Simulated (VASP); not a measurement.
Set up this calculation in VASP 6.6.1, as the native input.

- Task: G0W0 quasiparticle levels
- Functional: PBE
- Potentials or basis: VASP PAW PBE potentials, release 64 (Pb_d_GW, S_GW)
- Cutoff: 450 eV
- k mesh: 4 × 4 × 4
- Occupations: gaussian, width 0.01 eV
- Spin: no spin polarisation
- GW scheme: G0W0
- GW iterations: 1
- Cutoff of the response function: 250
- Frequency points: 50
- Empty bands: 468
- Further INCAR settings: ALGO = EVGW0; EDIFF = 1e-08; NBANDS = 479

Crystal: PbS (Galena).

```
Pb S
1.0
     0.00000    2.96575    2.96575
     2.96575    0.00000    2.96575
     2.96575    2.96575    0.00000
Pb S
1 1
Direct
  0.00000 0.00000 0.00000
  0.50000 0.50000 0.50000
```

These files were run (other wordings do the same):

POSCAR

```
PbS
1.0
    0.0000000000      2.9657500000      2.9657500000
    2.9657500000      0.0000000000      2.9657500000
    2.9657500000      2.9657500000      0.0000000000
Pb S
1 1
Direct
    0.0000000000      0.0000000000      0.0000000000
    0.5000000000      0.5000000000      0.5000000000
```

INCAR.step1

```
SYSTEM = PbS
  ALGO = Fast
  EDIFF = 1E-8
  ENCUT = 450
  GGA = PE
  ISMEAR = 0
  LASPH = .TRUE.
  LCHARG = .FALSE.
  LREAL = .FALSE.
  LWAVE = .TRUE.
  NELM = 80
  PREC = Accurate
  SIGMA = 0.01
```

INCAR.step2

```
SYSTEM = PbS
  ALGO = Exact
  EDIFF = 1E-8
  ENCUT = 450
  GGA = PE
  ISMEAR = 0
  ISTART = 1
  LASPH = .TRUE.
  LCHARG = .FALSE.
  LOPTICS = .TRUE.
  LREAL = .FALSE.
  LWAVE = .TRUE.
  NBANDS = 479
  NELM = 1
  PREC = Accurate
  SIGMA = 0.01
```

INCAR.step3

```
SYSTEM = PbS
  ALGO = EVGW0
  EDIFF = 1E-8
  ENCUT = 450
  ENCUTGW = 250
  GGA = PE
  ISMEAR = 0
  ISTART = 1
  LASPH = .TRUE.
  LCHARG = .FALSE.
  LREAL = .FALSE.
  LWAVE = .FALSE.
  NBANDS = 479
  NBANDSGW = 19
  NELMGW = 1
  NOMEGA = 50
  PREC = Accurate
  PRECFOCK = Fast
  SIGMA = 0.01
```

KPOINTS

```
k-points
0
G
  4 4 4
  0 0 0
```

Potentials or basis: VASP PAW PBE potentials, release 64 (Pb_d_GW, S_GW).

Run with:

```bash
$ cat potpaw_PBE.64/Pb_d_GW/POTCAR potpaw_PBE.64/S_GW/POTCAR > POTCAR
$ cp INCAR.step1 INCAR
$ mpirun -np 1 vasp_std > vasp.out
$ cp INCAR.step2 INCAR
$ mpirun -np 1 vasp_std > vasp.out
$ cp INCAR.step3 INCAR
$ mpirun -np 1 vasp_std > vasp.out
```

Results of the run:

```json
{"Band gap on the k mesh, mean-field level": "0.36 eV, direct", "Quasiparticle gap": "1.39 eV", "Least direct quasiparticle gap": "1.39 eV"}
```

Caveat: the k mesh is coarse (spacing up to 0.46 Å⁻¹), so the values aren't converged; screening cutoff and mesh are small and nothing is extrapolated, so the quasiparticle values aren't converged; spin-orbit coupling is left out, which as a rule narrows the gap of such compounds by several tenths of an eV.

Wall time 43 min on 1 thread of AMD EPYC 7R13 Processor (Zen 3) (shared host), peak memory 1.1 GiB.

A closer look at the VASP input:

The output of the VASP run above holds a warning:

```
Automatic setting of frequency mesh for GW failed. Frequency mesh
properly not suitable for determining QP energies. Consider
increasing number of kpoints.
```

The frequency grid, with NOMEGA = 50 and OMEGAMAX left to VASP, is too coarse for a Kohn–Sham gap of 0.36 eV. The warning speaks of k-points, but it appears when OMEGAMAX/NOMEGA is more than about half the Kohn–Sham gap, and a denser frequency grid ends it on the same k mesh.

So the calculation was run again with these lines in the INCAR, and nothing else changed:

```
NOMEGA = 192
OMEGAMAX = 30
```

The warning no longer appears. A third run, with NOMEGA = 288, tests whether that is enough.

|  | first run | second run | third run |
| --- | --- | --- | --- |
| quasiparticle gap (eV) | 1.39 | 0.73 | 0.72 |

The coarse grid made the gap 0.66 eV wider than the second run's. Refining further moves it by only 0.01 eV, so about 0.72 eV is the value to keep from these settings. The k mesh, the bands and the response cutoff are unchanged, so this says nothing about their convergence.

All runs used VASP 6.6.1, the later ones in a build with local bug fixes that don't change this comparison. The second took 22 min on one core of an Intel Xeon 6975P-C, on a shared host.
